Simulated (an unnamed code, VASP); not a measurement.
**Te2Mo: VASP beside the unnamed code**

One calculation is typed for both programs; each brings its own data sets. How far apart do they land? The cell is taken from a series of runs on this material, whose earlier steps may have relaxed, scaled, displaced or heated it; both programs get it as it stands.

Main program and level: unnamed code; plane waves, with VASP 6.6.1 beside it; PBEsol.

### Step 1. Set-up

The cell holds 3 atoms: 1 Mo and 2 Te. Cell: a = 3.421 Å, b = 3.474 Å, c = 31.000 Å, α = 90.0°, β = 90.0°, γ = 119.5°. Vacuum lies along c.

Coordinates:

```xyz
3
Lattice="3.4212 0.0000 0.0000 -1.7106 3.0233 0.0000 0.0000 0.0000 31.0000" Properties=species:S:1:pos:R:3
Mo    0.0000    2.0221   10.0000
Te    1.7106    1.0045   11.8170
Te    1.7106    1.0045    8.1830
```

### Step 2. VASP: zone-centre phonons, PBEsol

Second derivatives magnify differences that forces hide, and they need a tight electronic threshold.

Lines of VASP's logs that name or quote its potential files are left out.

INCAR reads:

```
SYSTEM = Te2Mo
PREC = Accurate
ENCUT = 500
EDIFF = 1E-08
NELM = 120
ISMEAR = 0
SIGMA = 0.01
LREAL = .FALSE.
ALGO = Normal
GGA = PS
NBANDS = 19
LASPH = .TRUE.
LORBIT = 11
LWAVE = .FALSE.
LCHARG = .FALSE.
ISIF = 2
LDIPOL = .TRUE.
IDIPOL = 3
DIPOL = 0.5 0.5 0.323
LVHAR = .TRUE.
IBRION = 8
GGA_COMPAT = .FALSE.
EFERMI = MIDGAP
NELMDL = -8
KPAR = 2
```

POSCAR reads:

```
Te2Mo
1.0
    3.4211565655      0.0000000000      0.0000000000
   -1.7105782828      3.0232739756      0.0000000000
    0.0000000000      0.0000000000     31.0000000000
Mo Te
1 2
Direct
    0.3344143741      0.6688287483      0.3225806452
    0.6661261463      0.3322522926      0.3811939711
    0.6661261463      0.3322522926      0.2639673192
```

KPOINTS reads:

```
Automatic mesh
0
Gamma
9 9 1
0 0 0
```

PAW data sets: Mo_sv and Te (PBE family, release 64).

On the command line:

```bash
$ mpirun -np 2 vasp_std
```

Numbers of over 12 decimals in the logs are rounded to 6 here.

The log of the run:

```text
[banner, memory and clock lines left out]
running    2 mpi-ranks, on    1 nodes
 distrk:  each k-point on    1 cores,    2 groups
 distr:  one band on    1 cores,    1 groups

 POSCAR found type information on POSCAR MoTe
 POSCAR found :  2 types and       3 ions
|                                                                             |
|               ----> ADVICE to this user running VASP <----                  |
|                                                                             |
|     You enforced a specific xc type in the INCAR file but a different       |
|     [... a line on the potential file left out ...]
|     I HOPE YOU KNOW WHAT YOU ARE DOING!                                     |
|                                                                             |

 LDA part: xc-table for (Slater+PW92), standard interpolation
 POSCAR, INCAR and KPOINTS ok, starting setup
 FFT: planning ... GRIDC
 FFT: planning ... GRID_SOFT
 FFT: planning ... GRID
 WAVECAR not read
 entering main loop
       N       E                     dE             d eps       ncg     rms          rms(c)
DAV:   1     0.133457234877E+03    0.13346E+03   -0.11964E+04  1350   0.964E+02
DAV:   2    -0.932783223559E+01   -0.14279E+03   -0.14005E+03  1359   0.193E+02
DAV:   3    -0.201518106635E+02   -0.10824E+02   -0.10748E+02  1341   0.475E+01
DAV:   4    -0.203622458226E+02   -0.21044E+00   -0.20989E+00  1372   0.688E+00
DAV:   5    -0.203646607790E+02   -0.24150E-02   -0.24147E-02  1311   0.813E-01
DAV:   6    -0.203647174928E+02   -0.56714E-04   -0.56713E-04  1400   0.996E-02
DAV:   7    -0.203647183062E+02   -0.81335E-06   -0.81306E-06  1317   0.119E-02
DAV:   8    -0.203647183297E+02   -0.23552E-07   -0.23196E-07  1395   0.153E-03    0.170E+01
DAV:   9    -0.198639918091E+02    0.50073E+00   -0.38565E+00  1008   0.118E+01    0.623E+00
DAV:  10    -0.198528190114E+02    0.11173E-01   -0.40136E+00  1003   0.944E+00    0.449E+00
DAV:  11    -0.196040405129E+02    0.24878E+00   -0.12673E+00   989   0.582E+00    0.154E+00
DAV:  12    -0.196074474988E+02   -0.34070E-02   -0.96249E-02  1172   0.166E+00    0.956E-01
DAV:  14    -0.195999966139E+02    0.87407E-05   -0.13714E-03  1159   0.218E-01    0.112E-01
DAV:  15    -0.196002452182E+02   -0.24860E-03   -0.35338E-04  1162   0.842E-02    0.735E-02
[...]
DAV:  23    -0.196009564646E+02   -0.60044E-05   -0.19205E-07  1211   0.222E-03    0.901E-04
DAV:  24    -0.196009601231E+02   -0.36585E-05   -0.63417E-08   998   0.696E-04    0.836E-04
DAV:  25    -0.196009617791E+02   -0.16560E-05   -0.28244E-08  1008   0.641E-04    0.106E-04
DAV:  26    -0.196009628083E+02   -0.10292E-05   -0.87153E-09   875   0.312E-04    0.339E-04
DAV:  27    -0.196009633221E+02   -0.51386E-06   -0.72714E-10   959   0.164E-04    0.184E-04
DAV:  28    -0.196009634452E+02   -0.12308E-06    0.25366E-09   793   0.837E-05    0.960E-05
DAV:  29    -0.196009635108E+02   -0.65619E-07    0.21091E-09   759   0.141E-04    0.706E-05
DAV:  30    -0.196009635159E+02   -0.51195E-08    0.29503E-09   628   0.355E-05
   1 F= -.19600964E+02 E0= -.19600964E+02  d E =0.000000E+00
 Linear response reoptimize wavefunctions to high precision
DAV:   1    -0.196009635231E+02   -0.71259E-08    0.29350E-09   687   0.290E-05
DAV:   2    -0.196009635230E+02    0.12733E-10    0.29760E-09   631   0.692E-06
DAV:   3    -0.196009635230E+02    0.36380E-10    0.29724E-09   601   0.286E-06
 Linear response DOF=           6
 Linear response progress:
  Degree of freedom:   1/  6
       N       E                     dE             d eps       ncg     rms          rms(c)
RMM:   1    -0.775415444438E+00   -0.77542E+00    0.42694E+00  1672   0.208E+01
RMM:   2    -0.574481540855E+00    0.20093E+00   -0.30713E-01  2358   0.366E+00    0.131E-01
RMM:   3    -0.574660762994E+00   -0.17922E-03   -0.66007E-03  2990   0.519E-01    0.669E-02
RMM:   4    -0.573923309451E+00    0.73745E-03   -0.53871E-04  3390   0.143E-01    0.272E-02
RMM:   5    -0.573739157854E+00    0.18415E-03   -0.74750E-05  3455   0.432E-02    0.489E-03
RMM:   6    -0.573784823186E+00   -0.45665E-04   -0.50352E-05  3364   0.145E-02    0.206E-03
RMM:   7    -0.573795497108E+00   -0.10674E-04   -0.13317E-04  3511   0.604E-03    0.130E-03
[...]
RMM:   4    -0.577048027467E+00    0.69771E-03   -0.50850E-04  2030   0.138E-01    0.272E-02
RMM:   5    -0.576873661201E+00    0.17437E-03   -0.62699E-05  2012   0.413E-02    0.746E-03
RMM:   6    -0.576896319891E+00   -0.22659E-04   -0.14314E-05  1907   0.160E-02    0.499E-03
RMM:   7    -0.576922242213E+00   -0.25922E-04   -0.27480E-06  1845   0.760E-03    0.157E-03
RMM:   8    -0.576938619214E+00   -0.16377E-04   -0.18374E-07  2003   0.329E-03    0.597E-04
RMM:   9    -0.576931260334E+00    0.73589E-05   -0.12267E-06  2021   0.166E-03    0.116E-04
RMM:  10    -0.576932433867E+00   -0.11735E-05   -0.31174E-07  2118   0.648E-04    0.570E-05
RMM:  11    -0.576933169072E+00   -0.73521E-06   -0.45106E-07  2007   0.339E-04    0.202E-05
RMM:  12    -0.576933459847E+00   -0.29077E-06   -0.20364E-07  2107   0.197E-04    0.683E-06
RMM:  13    -0.576933451298E+00    0.85498E-08   -0.15707E-07  2127   0.124E-04    0.660E-06
RMM:  14    -0.576933582453E+00   -0.13116E-06   -0.13109E-08  1994   0.968E-05    0.301E-06
[...]
RMM:   8    -0.699230635436E+00   -0.92278E-04   -0.20810E-05  1708   0.176E-02    0.861E-03
RMM:   9    -0.699346661677E+00   -0.11603E-03   -0.19507E-05  1844   0.868E-03    0.702E-03
RMM:  10    -0.699457313258E+00   -0.11065E-03    0.32955E-06  1596   0.726E-03    0.174E-03
RMM:  11    -0.699474915627E+00   -0.17602E-04   -0.28946E-06  1722   0.303E-03    0.114E-03
RMM:  12    -0.699520637351E+00   -0.45722E-04   -0.24568E-06  1663   0.351E-03    0.130E-03
RMM:  13    -0.699531933235E+00   -0.11296E-04   -0.76409E-08  1799   0.253E-03    0.379E-04
RMM:  14    -0.699536768206E+00   -0.48350E-05   -0.12858E-06  1770   0.114E-03    0.320E-04
[...]
RMM:  22    -0.699521427355E+00   -0.89411E-07   -0.14807E-07  1754   0.706E-05    0.228E-06
RMM:  23    -0.699521503452E+00   -0.76097E-07    0.91456E-08  1750   0.680E-05    0.133E-06
RMM:  24    -0.699521661682E+00   -0.15823E-06   -0.18732E-07  1652   0.688E-05    0.103E-06
RMM:  25    -0.699521766873E+00   -0.10519E-06   -0.40236E-09  1514   0.672E-05    0.568E-07
RMM:  26    -0.699521834979E+00   -0.68105E-07   -0.28247E-07  1462   0.669E-05    0.338E-07
RMM:  27    -0.699521853027E+00   -0.18048E-07   -0.55201E-08  1191   0.662E-05    0.386E-07
RMM:  28    -0.699521856613E+00   -0.35860E-08   -0.14836E-07  1055   0.661E-05    0.208E-07
RMM:  29    -0.699521865243E+00   -0.86304E-08   -0.93586E-08  1242   0.663E-05    0.518E-07
 first order change of Fermi-energy  -0.66742E-01
 force on displaced ion       1 direction 3 :  -0.000   0.005 -49.822
 Linear response progress:
  Degree of freedom:   4/  6
       N       E                     dE             d eps       ncg     rms          rms(c)
RMM:   1    -0.393852168804E-01   -0.39385E-01   -0.11121E-02  3839   0.941E-01
RMM:   2    -0.360172607779E-01    0.33680E-02   -0.39544E-03  2663   0.301E-01    0.745E-02
RMM:   3    -0.360682564278E-01   -0.50996E-04   -0.26218E-04  2691   0.744E-02    0.423E-02
RMM:   4    -0.360711594421E-01   -0.29030E-05   -0.19432E-05  2738   0.229E-02    0.255E-02
RMM:   5    -0.360786307210E-01   -0.74713E-05   -0.63420E-06  2604   0.155E-02    0.284E-03
RMM:   6    -0.360718464936E-01    0.67842E-05   -0.35625E-07  2847   0.389E-03    0.788E-04
RMM:   7    -0.360695658362E-01    0.22807E-05   -0.70225E-08  2893   0.115E-03    0.600E-04
RMM:   8    -0.360692062610E-01    0.35958E-06    0.95013E-08  2749   0.337E-04    0.405E-04
RMM:   9    -0.360689161808E-01    0.29008E-06   -0.71521E-08  2719   0.210E-04    0.438E-05
RMM:  10    -0.360689419087E-01   -0.25728E-07   -0.95244E-09  3036   0.843E-05    0.229E-05
RMM:  11    -0.360689329407E-01    0.89680E-08    0.10998E-08  2947   0.454E-05    0.890E-06
 first order change of Fermi-energy  -0.15785E-03
 force on displaced ion       2 direction 1 :  -7.005  -0.004   0.001
 Linear response progress:
  Degree of freedom:   5/  6
       N       E                     dE             d eps       ncg     rms          rms(c)
RMM:   1    -0.400756101763E-01   -0.40076E-01   -0.99807E-03  2325   0.948E-01
RMM:   2    -0.366445831757E-01    0.34310E-02   -0.41283E-03  1619   0.304E-01    0.746E-02
RMM:   3    -0.366920925267E-01   -0.47509E-04   -0.25919E-04  1613   0.756E-02    0.429E-02
RMM:   4    -0.366956075962E-01   -0.35151E-05   -0.13826E-05  1664   0.235E-02    0.257E-02
RMM:   5    -0.367054419040E-01   -0.98343E-05   -0.85045E-06  1583   0.167E-02    0.581E-03
RMM:   6    -0.367025541068E-01    0.28878E-05    0.11406E-06  1536   0.655E-03    0.212E-03
RMM:   7    -0.366967400952E-01    0.58140E-05   -0.17223E-07  1702   0.252E-03    0.562E-04
RMM:   8    -0.366957859356E-01    0.95416E-06   -0.13803E-08  1757   0.511E-04    0.501E-04
RMM:   9    -0.366955467071E-01    0.23923E-06    0.40656E-09  1677   0.200E-04    0.111E-04
RMM:  10    -0.366954564047E-01    0.90302E-07   -0.20385E-08  1801   0.885E-05    0.156E-05
RMM:  11    -0.366954119620E-01    0.44443E-07   -0.16592E-08  1709   0.350E-05    0.103E-05
RMM:  12    -0.366954041722E-01    0.77898E-08   -0.73208E-09  1749   0.259E-05    0.225E-06
 first order change of Fermi-energy   0.41057E-01
 force on displaced ion       2 direction 2 :   0.000  -6.923   0.192
 Linear response progress:
  Degree of freedom:   6/  6
       N       E                     dE             d eps       ncg     rms          rms(c)
RMM:   1    -0.121654191803E+00   -0.12165E+00   -0.15733E-02  2456   0.171E+00
RMM:   2    -0.876362222793E-01    0.34018E-01   -0.14226E-02  1632   0.569E-01    0.337E-01
RMM:   3    -0.826914658523E-01    0.49448E-02   -0.22142E-02  1625   0.456E-01    0.245E-01
[... 3 lines left out ...]
RMM:   7    -0.807839575597E-01   -0.73359E-04   -0.27301E-05  1516   0.292E-02    0.140E-02
RMM:   8    -0.808740359234E-01   -0.90078E-04   -0.76080E-06  1704   0.114E-02    0.262E-03
RMM:   9    -0.809170977377E-01   -0.43062E-04   -0.12254E-06  1623   0.329E-03    0.156E-03
RMM:  10    -0.809551399943E-01   -0.38042E-04   -0.76833E-07  1546   0.276E-03    0.849E-04
RMM:  11    -0.809815016529E-01   -0.26362E-04   -0.46796E-07  1578   0.191E-03    0.556E-04
RMM:  12    -0.810046351084E-01   -0.23133E-04   -0.45871E-07  1675   0.158E-03    0.311E-04
RMM:  13    -0.810060006121E-01   -0.13655E-05   -0.94387E-08  1695   0.990E-04    0.165E-04
RMM:  14    -0.810081884847E-01   -0.21879E-05   -0.40660E-07  1724   0.626E-04    0.227E-04
[...]
RMM:  21    -0.810031742871E-01   -0.32276E-07   -0.10042E-07  1556   0.501E-05    0.367E-06
RMM:  22    -0.810032071651E-01   -0.32878E-07   -0.51730E-08  1512   0.485E-05    0.253E-06
RMM:  23    -0.810032550304E-01   -0.47865E-07    0.34694E-08  1468   0.478E-05    0.112E-06
RMM:  24    -0.810032837874E-01   -0.28757E-07   -0.62555E-08  1410   0.469E-05    0.849E-07
RMM:  25    -0.810033098293E-01   -0.26042E-07   -0.59098E-08  1188   0.464E-05    0.693E-07
RMM:  26    -0.810033240774E-01   -0.14248E-07   -0.17617E-08  1241   0.463E-05    0.329E-07
RMM:  27    -0.810033435325E-01   -0.19455E-07   -0.54132E-08  1320   0.465E-05    0.411E-07
RMM:  28    -0.810033486875E-01   -0.51551E-08   -0.10039E-08   950   0.460E-05    0.533E-07
 first order change of Fermi-energy   0.98360E+00
 force on displaced ion       2 direction 3 :  -0.000   0.192  -6.954
 Linear response finished
```

From OUTCAR (step 2):

```text
ion  position               nearest neighbor table
   1  0.334  0.669  0.323-   2 2.70   2 2.70   3 2.70   3 2.70   2 2.71   3 2.71
   2  0.666  0.332  0.381-   1 2.70   1 2.70   1 2.71   3 3.63
   3  0.666  0.332  0.264-   1 2.70   1 2.70   1 2.71   2 3.63

  LATTYP: Found a base centered orthorhombic cell.
 ALAT       =     3.4211565655
 B/A-ratio  =     1.7673987833
 C/A-ratio  =     9.0612631742

 Subroutine GETGRP returns: Found  4 space group operations
 (whereof  2 operations were pure point group operations)

The static configuration has the point symmetry C_1h.
 The point group associated with its full space group is C_2v.

 Found     25 irreducible k-points:

   k-points           NKPTS =     25   k-points in BZ     NKDIM =     25   number of bands    NBANDS=     19

   dimension x,y,z NGX =    28 NGY =   28 NGZ =  240
   dimension x,y,z NGXF=    56 NGYF=   56 NGZF=  480

   ENCUT  =  500.0 eV  36.75 Ry    6.06 a.u.   6.24  6.33 56.52*2*pi/ulx,y,z

   NELECT =      26.0000    total number of electrons

 k-points in reciprocal lattice and weights: Automatic mesh
   0.00000000  0.00000000  0.00000000       0.012
   0.11111111  0.00000000  0.00000000       0.049
   0.22222222  0.00000000  0.00000000       0.049
   0.33333333  0.00000000  0.00000000       0.049
   0.44444444  0.00000000  0.00000000       0.049
   0.00000000  0.11111111  0.00000000       0.025
   0.11111111  0.11111111  0.00000000       0.049
   0.22222222  0.11111111  0.00000000       0.049
   0.33333333  0.11111111  0.00000000       0.049
[...]
0.00000000  0.44444444  0.00000000       0.025
   0.11111111  0.44444444  0.00000000       0.025

 dipolmoment           0.000000      0.000000     -0.000000 electrons x Angstroem

 average (electrostatic) potential at core
       1 -82.9889       2 -95.7765       3 -95.7765

  Total        1.3471845      0.2914560      0.1017531     -0.0000000      0.0000000      0.0000000
  in kB        6.7317118      1.4563691      0.5084475     -0.0000000      0.0000000      0.0000000
  external PRESSURE =       2.8988428 kB  Pullay stress =       0.0000000 kB

  energy-cutoff  :      500.00
  volume of cell :      320.64
      direct lattice vectors                 reciprocal lattice vectors
     3.421156566  0.000000000  0.000000000     0.292298812  0.165383622  0.000000000
    -1.710578283  3.023273976  0.000000000     0.000000000  0.330767244  0.000000000
     0.000000000  0.000000000 31.000000000     0.000000000  0.000000000  0.032258065

 POSITION                                       TOTAL-FORCE (eV/Angst)
 -----------------------------------------------------------------------------------
     -0.00000      2.02205     10.00000        -0.000000      0.000623     -0.000000
      1.71058      1.00449     11.81701         0.000000     -0.000311      0.030727
      1.71058      1.00449      8.18299         0.000000     -0.000311     -0.030727
 -----------------------------------------------------------------------------------
    total drift:                                0.000000      0.000278     -0.000002

 Eigenvectors and eigenvalues of the dynamical matrix
 ----------------------------------------------------

   1 f  =   11.730591 THz    73.705476 2PiTHz  391.290391 cm-1    48.513804 meV
             X         Y         Z           dx          dy          dz
     -0.000000  2.022053 10.000000     0.000000    0.000000    0.963429
      1.710578  1.004490 11.817013    -0.000000    0.004260   -0.189430
      1.710578  1.004490  8.182987     0.000000   -0.004260   -0.189430

   2 f  =    7.201513 THz    45.248443 2PiTHz  240.216631 cm-1    29.783053 meV
             X         Y         Z           dx          dy          dz
     -0.000000  2.022053 10.000000    -0.852514    0.000000    0.000000
      1.710578  1.004490 11.817013     0.369607   -0.000000    0.000000
      1.710578  1.004490  8.182987     0.369607   -0.000000   -0.000000

   3 f  =    7.142355 THz    44.876740 2PiTHz  238.243316 cm-1    29.538393 meV
             X         Y         Z           dx          dy          dz
     -0.000000  2.022053 10.000000     0.000000    0.852168   -0.000000
      1.710578  1.004490 11.817013    -0.000000   -0.369518    0.019007
      1.710578  1.004490  8.182987    -0.000000   -0.369518   -0.019007

   4 f  =    5.216927 THz    32.778918 2PiTHz  174.017950 cm-1    21.575466 meV
             X         Y         Z           dx          dy          dz
     -0.000000  2.022053 10.000000     0.000000    0.022820    0.000000
      1.710578  1.004490 11.817013    -0.000000   -0.010044   -0.706851
      1.710578  1.004490  8.182987    -0.000000   -0.010044    0.706851

   5 f  =    3.558587 THz    22.359262 2PiTHz  118.701689 cm-1    14.717127 meV
             X         Y         Z           dx          dy          dz
     -0.000000  2.022053 10.000000     0.000000    0.000000   -0.000000
      1.710578  1.004490 11.817013    -0.707107    0.000000   -0.000000
      1.710578  1.004490  8.182987     0.707107   -0.000000   -0.000000

   6 f  =    3.546733 THz    22.284779 2PiTHz  118.306269 cm-1    14.668101 meV
             X         Y         Z           dx          dy          dz
     -0.000000  2.022053 10.000000     0.000000    0.000000    0.008164
      1.710578  1.004490 11.817013    -0.000000   -0.707067    0.004861
      1.710578  1.004490  8.182987     0.000000    0.707067    0.004861

   7 f/i=    0.000042 THz     0.000266 2PiTHz    0.001413 cm-1     0.000175 meV
             X         Y         Z           dx          dy          dz
     -0.000000  2.022053 10.000000     0.522704    0.000000   -0.000000
      1.710578  1.004490 11.817013     0.602819    0.000000   -0.000000
      1.710578  1.004490  8.182987     0.602819    0.000000    0.000000

   8 f/i=    0.001060 THz     0.006663 2PiTHz    0.035373 cm-1     0.004386 meV
             X         Y         Z           dx          dy          dz
     -0.000000  2.022053 10.000000    -0.000000    0.522770   -0.000000
      1.710578  1.004490 11.817013    -0.000000    0.602790   -0.000127
      1.710578  1.004490  8.182987    -0.000000    0.602790    0.000127

   9 f/i=    3.358438 THz    21.101689 2PiTHz  112.025439 cm-1    13.889378 meV
             X         Y         Z           dx          dy          dz
     -0.000000  2.022053 10.000000    -0.000000    0.000000   -0.267838
      1.710578  1.004490 11.817013     0.000000   -0.006230   -0.681243
      1.710578  1.004490  8.182987    -0.000000    0.006230   -0.681243

 ELASTIC MODULI CONTR FROM IONIC RELAXATION (kBar)
 Direction    XX          YY          ZZ          XY          YZ          ZX
 --------------------------------------------------------------------------------
 XX         -77.4918    -50.6692   -170.3851      0.0000     -0.0000      0.0000
 YY         -50.6692    -81.2097   -176.4176      0.0000     -0.0000     -0.0000
 ZZ        -170.3851   -176.4176   -462.5342      0.0000     -0.0000      0.0000
 XY           0.0000      0.0000      0.0000    -15.3208     -0.0000     -0.0000
 YZ          -0.0000     -0.0000     -0.0000     -0.0000   -227.9537      0.0000
 ZX           0.0000     -0.0000      0.0000     -0.0000      0.0000   -177.6475
 --------------------------------------------------------------------------------

 vacuum level on the upper side and lower side of the slab         2.983         2.983
```

This run has no spin polarisation, so a moment on Mo, if there is one, isn't seen. The gap is read on the k-mesh alone, so it is an upper bound where the band edges lie off the mesh. Energies printed during the response cycles are not total energies of the cell. The PAW data sets were made with PBE, which is usual practice but a small mismatch for other functionals.

### A fault in the set-up: the dipole correction in a response run

The input of VASP's phonon run in step 2 combines linear response (IBRION = 8) with the dipole correction (LDIPOL). VASP doesn't warn of that, but in this version the combination can spoil the modes that move atoms along the normal. The modes show it: a free slab can be moved in any direction at no cost, so three of them must be zero, yet only two lie within 10 cm⁻¹ of zero.

The rerun leaves the dipole correction out. Changes to INCAR:

```diff
-LDIPOL = .TRUE.
-IDIPOL = 3
-DIPOL = 0.5 0.5 0.323
-LVHAR = .TRUE.
-KPAR = 2
+KPAR = 8
```

KPAR shares the k points among the ranks. The runs of the test:

| run | LDIPOL |
| --- | --- |
| first run | on |
| rerun | off |
| finite displacements | on |

The modes in cm⁻¹, with imaginary ones negative and each column sorted, so that a row need not be the same vibration throughout:

| no. | first run | rerun | finite displacements |
| --- | --- | --- | --- |
| 1 | -112.0 | 0.0 | 0.0 |
| 2 | 0.0 | 0.0 | 0.0 |
| 3 | 0.0 | 0.0 | 0.0 |
| 4 | 118.3 | 118.3 | 118.2 |
| 5 | 118.7 | 118.7 | 118.7 |
| 6 | 174.0 | 174.0 | 174.1 |
| 7 | 238.2 | 238.2 | 238.2 |
| 8 | 240.2 | 240.2 | 240.2 |
| 9 | 391.3 | 297.2 | 297.3 |

Finite displacements (IBRION = 6) are an independent check, and do work with the dipole correction. Row by row, the rerun and that check differ by at most 0.2 cm⁻¹. Differences are taken before rounding. The first run was on 2 MPI ranks of Intel Xeon Platinum 8259CL at 2.50GHz (Skylake/Cascade Lake), shared host. The new runs used another build of VASP 6.6.1, on 8 MPI ranks of AMD EPYC (Zen 3) in a virtual machine, shared host.

Row by row, the first run and the rerun differ most at no. 1 (-112.0 against 0.0 cm⁻¹) and no. 9 (391.3 against 297.2 cm⁻¹). These values supersede the first ones. Other numbers and conclusions above still rest on the first settings, and may be off too.

[end of part 1 of 2]

[Lines on the potential files, build, host, timing and source positions are cut from VASP's logs without a mark.]

[Logs are printed without paths, hosts, clocks, repeated set-up lines and the standing remarks that a program may print on its own settings, such as how far it seeks lower states.]

[Hosts, paths, dates, database ids (printed as entryN), source tags and the programs' standing remarks are cut or masked in the printed files.]

[VASP runs that did not converge can be left out without a line of their own.]
